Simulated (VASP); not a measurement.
## Sr(100): what the settings do to the level below the vacuum

Aim: find which settings matter for a slab model of Sr(100), and what they cost.

Main program and level: VASP 6.6.1; PBEsol; plane waves and PAW (Sr_sv), in the first sound run; inputs show where later runs differ.

Report form: the programs' logs are mostly left out.

### 1. The starting structure

The cell holds 7 atoms: 7 Sr. Cell: a = 4.299 Å, b = 4.299 Å, c = 36.240 Å, α = 90.0°, β = 90.0°, γ = 90.0°. Vacuum lies along c.

Structure file:

```
Sr
1.0
     4.29921    0.00000    0.00000
     0.00000    4.29921    0.00000
     0.00000    0.00000   36.24000
Sr
7
Direct
  0.00000 0.00000 0.24834
  0.50000 0.50000 0.33223
  0.00000 0.00000 0.41611
  0.50000 0.50000 0.50000
  0.00000 0.00000 0.58389
  0.50000 0.50000 0.66777
  0.00000 0.00000 0.75166
```

### 2. The base run

The base run sets the number that all others are held against.

Input file INCAR:

```
SYSTEM = Sr
PREC = Normal
ENCUT = 350
EDIFF = 1E-06
NELM = 120
ISMEAR = 1
SIGMA = 0.1
LREAL = .FALSE.
ALGO = Normal
GGA = PS
NBANDS = 43
LORBIT = 11
LWAVE = .FALSE.
LCHARG = .FALSE.
KPAR = 4
IDIPOL = 3
LDIPOL = .TRUE.
DIPOL = 0.5 0.5 0.5
LVHAR = .TRUE.
LVACPOTAV = .TRUE.
NEDOS = 1500
```

Input file POSCAR:

```
Sr
1.0
    4.2992092296      0.0000000000      0.0000000000
    0.0000000000      4.2992092296      0.0000000000
    0.0000000000      0.0000000000     36.2400000000
Sr
7
Direct
    0.0000000000      0.0000000000      0.2483443709
    0.5000000000      0.5000000000      0.3322295806
    0.0000000000      0.0000000000      0.4161147903
    0.5000000000      0.5000000000      0.5000000000
    0.0000000000      0.0000000000      0.5838852097
    0.5000000000      0.5000000000      0.6677704194
    0.0000000000      0.0000000000      0.7516556291
```

Input file KPOINTS:

```
Automatic mesh
0
Gamma
6 6 1
0 0 0
```

PAW data sets: Sr_sv (PBE family, release 64).

Run with:

```bash
> mpirun -np 4 vasp_std
```

The job ended after 32 s (4 MPI ranks of Intel Xeon 6975P-C (Granite Rapids), shared host; peak memory 1.3 GiB; 2.1 min of CPU time).

The PAW data sets were made with PBE, which is usual practice but a small mismatch for other functionals.

Numbers from this step:

```yaml
electronic_cycles: 32
electrons: 70
free_energy_toten: -11.86 eV
energy_at_zero_smearing: -11.86 eV
fermi_energy: -0.1091 eV
labelled_metallic_from_the_levels_on_this_mesh: yes
dipole_moment: 0, 0, 0 e·Å
vacuum_levels: 2.396, 2.396 eV
work_functions_of_the_upper_and_lower_face: 2.505, 2.505 eV
highest_filled_level_below_the_vacuum: 2.505 eV
```

The planar average of the electrostatic potential oscillates, so the rows of the table below give means over windows of 3.02 Å about each position, cut where the curve ends. Its maxima inside the range that stand out by 2 % of the span (Å: eV): 10.6: 0.849, 13.6: 0.780, 16.6: 0.845, 19.6: 0.845, 22.6: 0.780, 25.7: 0.849. Its minima: 9.0: -4.12, 12.1: -3.74, 15.1: -3.76, 18.1: -3.77, 21.1: -3.76, 24.2: -3.74, 27.3: -4.12.

Zero at the Fermi level. The planar average of the electrostatic potential by height; means over each step:

height (Å), planar average of the electrostatic potential (eV) and a bar from the least value:
```
     1.51       2.51 ##############################
     4.53       2.48 ##############################
     7.55      -0.05 ###########
    10.57      -1.45 
    13.59      -1.43 
    16.61      -1.40 
    19.63      -1.40 
    22.65      -1.43 
    25.67      -1.45 
    28.69      -0.05 ###########
    31.71       2.48 ##############################
    34.73       2.51 ##############################
```

Density of states in the PAW spheres, an atom over height of the layer and energy from the Fermi level.

Ten even steps from '0' (0.00 states/eV) to '9' (0.70 states/eV), each cell a mean:
```
9767679
3333333
2222222
1222221
1221221
0001000
0000000
0000000
0000000
0000000
0000000
0000000
0000000
0000000
0000000
0000000
0000000
0000000
0000000
0000000
0000000
0000000
```
Columns: height of the layer (Å) from 9 to 27.2; rows upwards: energy from the Fermi level (eV) from -7.9 to 0.5.

Force by atom:

```
atom  x (eV/Å)  y (eV/Å)  z (eV/Å)   size
 Sr1     0.000     0.000     0.155  0.155
 Sr2     0.000     0.000    -0.051  0.051
 Sr3     0.000     0.000     0.020  0.020
 Sr4     0.000     0.000     0.000  0.000
 Sr5     0.000     0.000    -0.020  0.020
 Sr6     0.000     0.000     0.051  0.051
 Sr7     0.000     0.000    -0.155  0.155
```

The highest filled level lies 2.51 eV below the vacuum at the upper face.

Only the dipole across the slab is computed (IDIPOL = 3); zeros along the plane are no results.

The map of layer states is cut here 0.5 eV above the Fermi level, so it leaves out the states above that.

### 3. Another mesh, mesh points along a 3, k-mesh 3×3×1

The mesh decides how well the Fermi level or the band edge is found.

Changes to INCAR since step 2:

```diff
@@ -14,3 +14,3 @@
 LCHARG = .FALSE.
-KPAR = 4
+NCORE = 4
 IDIPOL = 3
@@ -20,2 +20 @@
 LVACPOTAV = .TRUE.
-NEDOS = 1500
```

POSCAR is that of step 2.

Input file KPOINTS:

```
Automatic mesh
0
Gamma
3 3 1
0 0 0
```

Run with:

```bash
> mpirun -np 4 vasp_std
```

Elapsed: 9.2 s, on 4 MPI ranks; peak memory 0.58 GiB.

This step gave:

| Quantity | Value |
| --- | --- |
| electronic cycles | 31 |
| free energy (TOTEN) | -11.65 eV |
| energy at zero smearing | -11.65 eV |
| Fermi energy | -0.1225 eV |
| vacuum levels | 2.411, 2.411 eV |
| work functions of the upper and lower face | 2.534, 2.534 eV |
| highest filled level below the vacuum | 2.534 eV |

Force by atom:

```
atom  x (eV/Å)  y (eV/Å)  z (eV/Å)    size
 Sr1    0.0000    0.0000    0.0831  0.0831
 Sr2    0.0000    0.0000    0.0278  0.0278
 Sr3    0.0000    0.0000   -0.0150  0.0150
 Sr4    0.0000    0.0000    0.0000  0.0000
 Sr5    0.0000    0.0000    0.0150  0.0150
 Sr6    0.0000    0.0000   -0.0278  0.0278
 Sr7    0.0000    0.0000   -0.0831  0.0831
```

Against the base run its depth below the vacuum changes by +0.03 eV and the energy by +30.0 meV an atom.

### 4. Another mesh, mesh points along a 3, k-mesh 3×3×1 (run 2)

INCAR is that of step 3.

POSCAR is that of step 3.

KPOINTS is that of step 3.

Run with:

```bash
> mpirun -np 4 vasp_std
```

Run time: 9.2 s. Hardware: 4 MPI ranks; peak memory 0.59 GiB.

Against the base run its depth below the vacuum changes by +0.03 eV and the energy by +30.0 meV an atom.

### 5. Another mesh, mesh points along a 9, k-mesh 9×9×1

Changes to INCAR since step 4:

```diff
@@ -14,3 +14,3 @@
 LCHARG = .FALSE.
-NCORE = 4
+KPAR = 4
 IDIPOL = 3
```

POSCAR is that of step 4.

Input file KPOINTS:

```
Automatic mesh
0
Gamma
9 9 1
0 0 0
```

Run with:

```bash
> mpirun -np 4 vasp_std
```

Run time: 42 s. Hardware: 4 MPI ranks; peak memory 1.4 GiB; 2.7 min of CPU time.

Against the base run its depth below the vacuum changes by +0.02 eV and the energy by -5.5 meV an atom.

### 6. Comparing the runs

Times are for 4 MPI ranks of Intel Xeon 6975P-C (Granite Rapids), shared host. The series side by side:

```
no.  mesh points along a  highest filled level below the vacuum (eV)  energy at zero smearing (eV)   time  memory (GiB)
  1                    3                                       2.534                        -11.65  9.2 s          0.58
  2                    3                                       2.534                        -11.65  9.2 s          0.59
  3                    9                                       2.527                        -11.90   42 s           1.4
```

### 7. Another vacuum, vacuum width 5

Too little vacuum lets the faces of neighbouring images overlap, and too much only costs plane waves.

INCAR is that of step 5.

Input file POSCAR:

```
Sr
1.0
    4.2992092296      0.0000000000      0.0000000000
    0.0000000000      4.2992092296      0.0000000000
    0.0000000000      0.0000000000     23.2400000000
Sr
7
Direct
    0.0000000000      0.0000000000      0.1075731497
    0.5000000000      0.5000000000      0.2383820998
    0.0000000000      0.0000000000      0.3691910499
    0.5000000000      0.5000000000      0.5000000000
    0.0000000000      0.0000000000      0.6308089501
    0.5000000000      0.5000000000      0.7616179002
    0.0000000000      0.0000000000      0.8924268503
```

Input file KPOINTS:

```
Automatic mesh
0
Gamma
6 6 1
0 0 0
```

Run with:

```bash
> mpirun -np 4 vasp_std
```

The job ended after 17 s (4 MPI ranks; peak memory 0.97 GiB; 67 s of CPU time).

Numbers from this step:

| Item | Value |
| --- | --- |
| electronic cycles | 26 |
| free energy (TOTEN) | -12.10 eV |
| energy at zero smearing | -12.10 eV |
| Fermi energy | 1.122 eV |

Force by atom:

```
atom  x (eV/Å)  y (eV/Å)  z (eV/Å)    size
 Sr1    0.0000    0.0000   -0.0898  0.0898
 Sr2    0.0000    0.0000   -0.0151  0.0151
 Sr3    0.0000    0.0000    0.0260  0.0260
 Sr4    0.0000    0.0000    0.0000  0.0000
 Sr5    0.0000    0.0000   -0.0260  0.0260
 Sr6    0.0000    0.0000    0.0151  0.0151
 Sr7    0.0000    0.0000    0.0898  0.0898
```

The program found no flat vacuum in this gap and printed no vacuum level, so no level below the vacuum can be given.

### 8. Another vacuum, vacuum width 8

INCAR is that of step 7.

Input file POSCAR:

```
Sr
1.0
    4.2992092296      0.0000000000      0.0000000000
    0.0000000000      4.2992092296      0.0000000000
    0.0000000000      0.0000000000     26.2400000000
Sr
7
Direct
    0.0000000000      0.0000000000      0.1524390244
    0.5000000000      0.5000000000      0.2682926829
    0.0000000000      0.0000000000      0.3841463415
    0.5000000000      0.5000000000      0.5000000000
    0.0000000000      0.0000000000      0.6158536585
    0.5000000000      0.5000000000      0.7317073171
    0.0000000000      0.0000000000      0.8475609756
```

KPOINTS is that of step 7.

Run with:

```bash
> mpirun -np 4 vasp_std
```

Wall time 19 s (4 MPI ranks); peak memory 1 GiB; 72 s of CPU time.

The program found no flat vacuum in this gap and printed no vacuum level, so no level below the vacuum can be given.

### 9. Another vacuum, vacuum width 24

INCAR is that of step 8.

Input file POSCAR:

```
Sr
1.0
    4.2992092296      0.0000000000      0.0000000000
    0.0000000000      4.2992092296      0.0000000000
    0.0000000000      0.0000000000     42.2400000000
Sr
7
Direct
    0.0000000000      0.0000000000      0.2840909091
    0.5000000000      0.5000000000      0.3560606061
    0.0000000000      0.0000000000      0.4280303030
    0.5000000000      0.5000000000      0.5000000000
    0.0000000000      0.0000000000      0.5719696970
    0.5000000000      0.5000000000      0.6439393939
    0.0000000000      0.0000000000      0.7159090909
```

KPOINTS is that of step 8.

Run with:

```bash
> mpirun -np 4 vasp_std
```

Run time: 39 s. Hardware: 4 MPI ranks; peak memory 1.4 GiB; 2.5 min of CPU time.

Against the base run its depth below the vacuum changes by +0.00 eV and the energy by -0.0 meV an atom.

### 10. The series together

Times are for 4 MPI ranks of Intel Xeon 6975P-C (Granite Rapids), shared host. The runs compared:

```
no.  vacuum width  electronic cycles  free energy (TOTEN) (eV)  time  memory (GiB)
  1             5                 26                    -12.10  17 s          0.97
  2             8                 26                    -11.86  19 s           1.0
  3            24                 31                    -11.86  39 s           1.4
```

### 11. A lower cutoff, ENCUT 210

A lower cutoff is cheaper, and the test is whether a potential difference survives it better than the total energy.

Changes to INCAR since step 9:

```diff
@@ -2,3 +2,3 @@
 PREC = Normal
-ENCUT = 350
+ENCUT = 210
 EDIFF = 1E-06
```

Input file POSCAR:

```
Sr
1.0
    4.2992092296      0.0000000000      0.0000000000
    0.0000000000      4.2992092296      0.0000000000
    0.0000000000      0.0000000000     36.2400000000
Sr
7
Direct
    0.0000000000      0.0000000000      0.2483443709
    0.5000000000      0.5000000000      0.3322295806
    0.0000000000      0.0000000000      0.4161147903
    0.5000000000      0.5000000000      0.5000000000
    0.0000000000      0.0000000000      0.5838852097
    0.5000000000      0.5000000000      0.6677704194
    0.0000000000      0.0000000000      0.7516556291
```

KPOINTS is that of step 9.

Run with:

```bash
> mpirun -np 4 vasp_std
```

The job ended after 12 s (4 MPI ranks; peak memory 0.85 GiB).

This step gave:

```
electronic cycles                          : 30
free energy (TOTEN)                        : -11.93 eV
energy at zero smearing                    : -11.93 eV
Fermi energy                               : -0.1087 eV
vacuum levels                              : 2.389, 2.389 eV
work functions of the upper and lower face : 2.498, 2.498 eV
highest filled level below the vacuum      : 2.498 eV
```

Against the base run its depth below the vacuum changes by -0.01 eV and the energy by -10.5 meV an atom.

### 12. A lower cutoff, ENCUT 280

Changes to INCAR since step 11:

```diff
@@ -2,3 +2,3 @@
 PREC = Normal
-ENCUT = 210
+ENCUT = 280
 EDIFF = 1E-06
```

POSCAR is that of step 11.

KPOINTS is that of step 11.

Run with:

```bash
> mpirun -np 4 vasp_std
```

Run time: 21 s. Hardware: 4 MPI ranks; peak memory 1.1 GiB; 80 s of CPU time.

This step gave:

```yaml
free_energy_toten: -11.88 eV
energy_at_zero_smearing: -11.87 eV
fermi_energy: -0.1092 eV
vacuum_levels: 2.393, 2.393 eV
work_functions_of_the_upper_and_lower_face: 2.502, 2.502 eV
highest_filled_level_below_the_vacuum: 2.502 eV
```

Against the base run its depth below the vacuum changes by -0.00 eV and the energy by -2.5 meV an atom.

### 13. Another smearing width, SIGMA 0.02

The width trades sharpness at the Fermi level against the mesh needed.

Changes to INCAR since step 12:

```diff
@@ -2,3 +2,3 @@
 PREC = Normal
-ENCUT = 280
+ENCUT = 350
 EDIFF = 1E-06
@@ -6,3 +6,3 @@
 ISMEAR = 1
-SIGMA = 0.1
+SIGMA = 0.02
 LREAL = .FALSE.
```

POSCAR is that of step 12.

KPOINTS is that of step 12.

Run with:

```bash
> mpirun -np 4 vasp_std
```

The job ended after 28 s (4 MPI ranks; peak memory 1.3 GiB).

Numbers from this step:

```yaml
electronic_cycles: 25
free_energy_toten: -11.85 eV
energy_at_zero_smearing: -11.85 eV
fermi_energy: -0.1055 eV
vacuum_levels: 2.387, 2.387 eV
work_functions_of_the_upper_and_lower_face: 2.493, 2.493 eV
highest_filled_level_below_the_vacuum: 2.493 eV
```

Against the base run its depth below the vacuum changes by -0.01 eV and the energy by +0.7 meV an atom.

### 14. Another smearing width, SIGMA 0.4

Changes to INCAR since step 13:

```diff
@@ -6,3 +6,3 @@
 ISMEAR = 1
-SIGMA = 0.02
+SIGMA = 0.4
 LREAL = .FALSE.
```

POSCAR is that of step 13.

KPOINTS is that of step 13.

Run with:

```bash
> mpirun -np 4 vasp_std
```

The job ended after 45 s (4 MPI ranks; peak memory 1.3 GiB; 2.9 min of CPU time).

Numbers from this step:

```
electronic cycles                          : 49
free energy (TOTEN)                        : -11.87 eV
energy at zero smearing                    : -11.88 eV
Fermi energy                               : -0.1213 eV
vacuum levels                              : 2.375, 2.375 eV
work functions of the upper and lower face : 2.496, 2.496 eV
highest filled level below the vacuum      : 2.496 eV
```

Against the base run its depth below the vacuum changes by -0.01 eV and the energy by -3.7 meV an atom.

The program warns that the highest band is occupied in this run, so too few bands may distort its numbers.

### 15. Cost and result by level

Times are for 4 MPI ranks of Intel Xeon 6975P-C (Granite Rapids), shared host. Results by setting:

```
no.                       run  electronic cycles  cutoff used less the lowest (eV)  highest filled level below the vacuum (eV)  time  memory (GiB)
  1                  base run                 32                               140                                       2.505  32 s           1.3
  2    series over the cutoff                 30                                 0                                       2.498  12 s          0.85
  3    series over the cutoff                 30                                70                                       2.502  21 s           1.1
  4  series over the smearing                 25                               140                                       2.493  28 s           1.3
  5  series over the smearing                 49                               140                                       2.496  45 s           1.3
```

### 16. Another level, functional LDA, disp none

This step: LDA; plane waves and PAW (Sr_sv) (VASP 6.6.1).

Beside the numerical settings stands the choice of exchange and correlation.

Changes to INCAR since step 14:

```diff
@@ -6,6 +6,6 @@
 ISMEAR = 1
-SIGMA = 0.4
+SIGMA = 0.1
 LREAL = .FALSE.
 ALGO = Normal
-GGA = PS
+GGA = CA
 NBANDS = 43
```

POSCAR is that of step 14.

KPOINTS is that of step 14.

Run with:

```bash
> mpirun -np 4 vasp_std
```

The job ended after 31 s (4 MPI ranks; peak memory 1.1 GiB).

The PAW data sets were made with PBE, though LDA sets exist; this is a small mismatch.

Numbers from this step:

```
electronic cycles                          : 34
free energy (TOTEN)                        : -12.31 eV
energy at zero smearing                    : -12.31 eV
Fermi energy                               : -0.2078 eV
vacuum levels                              : 2.377, 2.377 eV
work functions of the upper and lower face : 2.585, 2.585 eV
highest filled level below the vacuum      : 2.585 eV
```

Force by atom:

```
atom  x (eV/Å)  y (eV/Å)  z (eV/Å)   size
 Sr1     0.000     0.000     0.244  0.244
 Sr2     0.000     0.000    -0.052  0.052
 Sr3     0.000     0.000     0.020  0.020
 Sr4     0.000     0.000     0.000  0.000
 Sr5     0.000     0.000    -0.020  0.020
 Sr6     0.000     0.000     0.052  0.052
 Sr7     0.000     0.000    -0.244  0.244
```

Against the base run its depth below the vacuum changes by +0.08 eV.

### 17. Another level, functional PBE, disp none

This step: PBE; plane waves and PAW (Sr_sv) (VASP 6.6.1).

Changes to INCAR since step 16:

```diff
@@ -9,3 +9,3 @@
 ALGO = Normal
-GGA = CA
+GGA = PE
 NBANDS = 43
```

POSCAR is that of step 16.

KPOINTS is that of step 16.

Run with:

```bash
> mpirun -np 4 vasp_std
```

Run time: 32 s. Hardware: 4 MPI ranks; peak memory 1.2 GiB; 2.1 min of CPU time.

Against the base run its depth below the vacuum changes by -0.04 eV.

### Rerun: too few bands

The log of the single point in step 14 has this warning:

```text
 -----------------------------------------------------------------------------
|                                                                             |
|               ----> ADVICE to this user running VASP <----                  |
|                                                                             |
|     Your highest band is occupied at some k-points! Unless you are          |
|     performing a calculation for an insulator or semiconductor, without     |
|     unoccupied bands, you have included TOO FEW BANDS!! Please increase     |
|     the parameter NBANDS in file INCAR to ensure that the highest band      |
|     is unoccupied at all k-points. It is always recommended to include      |
|     a few unoccupied bands to accelerate the convergence of                 |
|     molecular-dynamics runs (even for insulators or semiconductors),        |
|     since the presence of unoccupied bands improves wavefunction            |
|     prediction and helps to suppress 'band-crossings'.                      |
|                                                                             |
 -----------------------------------------------------------------------------
```

With 43 bands, the top one holds electrons at some k points. With no empty band above it, the run can't tell whether further states should hold some too. If they should, the Fermi level and all that follows from it are off.

The log of the same run has this warning:

```text
 -----------------------------------------------------------------------------
|                                                                             |
|           W    W    AA    RRRRR   N    N  II  N    N   GGGG   !!!           |
|           W    W   A  A   R    R  NN   N  II  NN   N  G    G  !!!           |
|           W    W  A    A  R    R  N N  N  II  N N  N  G       !!!           |
|           W WW W  AAAAAA  RRRRR   N  N N  II  N  N N  G  GGG   !            |
|           WW  WW  A    A  R   R   N   NN  II  N   NN  G    G                |
|           W    W  A    A  R    R  N    N  II  N    N   GGGG   !!!           |
|                                                                             |
|     Did not find any points to average over, which means that no vacuum     |
|     field-free region was found. Please increase the size of  your cell     |
|     in the dimension of the dipole correction to obtain accurate            |
|     workfunction values.                                                    |
|                                                                             |
 -----------------------------------------------------------------------------
```

Levels are measured from the potential in the vacuum, so it has to be flat there. Widening the vacuum shows whether it was wide enough.

The rerun has more bands and has 16 Å more vacuum, with the slab unchanged. Changes to INCAR:

```diff
-NBANDS = 43
+NBANDS = 72
```

The runs side by side:

| run | bands | cell height (Å) | work function, upper face (eV) | wall time |
| --- | --- | --- | --- | --- |
| first run | 43 | 36.2 | 2.496 | 45 s |
| the same again | 43 | 36.2 | 2.496 | 90 s |
| test | 56 | 44.2 | 2.496 | 88 s |
| rerun | 72 | 52.2 | 2.495 | 2.3 min |

The last two rows agree within 0.001 eV, so these results are converged in these settings to about that. The warning on the bands is gone from the rerun's log. The rerun's log still has the warning on the vacuum. The first run was on 4 MPI ranks of Intel Xeon 6975P-C (Granite Rapids), shared host. The new runs used another build of VASP 6.6.1, on 4 MPI ranks of AMD EPYC (Zen 3) in a virtual machine, shared host.

The work function at the upper face goes from 2.496 to 2.495 eV (0.0 %). The other numbers above are still those of the first settings.

(Part 1 of 2 ends here.)

[Lines on the potential files, build, host, timing and source positions are cut from VASP's logs without a mark.]

[Logs are printed without paths, hosts, clocks, repeated set-up lines and the standing remarks that a program may print on its own settings, such as how far it seeks lower states.]

[Hosts, paths, dates, database ids (printed as entryN), source tags and the programs' standing remarks are cut or masked in the printed files.]

[Runs that stopped without an error message from VASP are left out.]

[In band tables of VASP the shares of atoms and orbitals are scaled to a sum of 1 inside the atoms' spheres.]
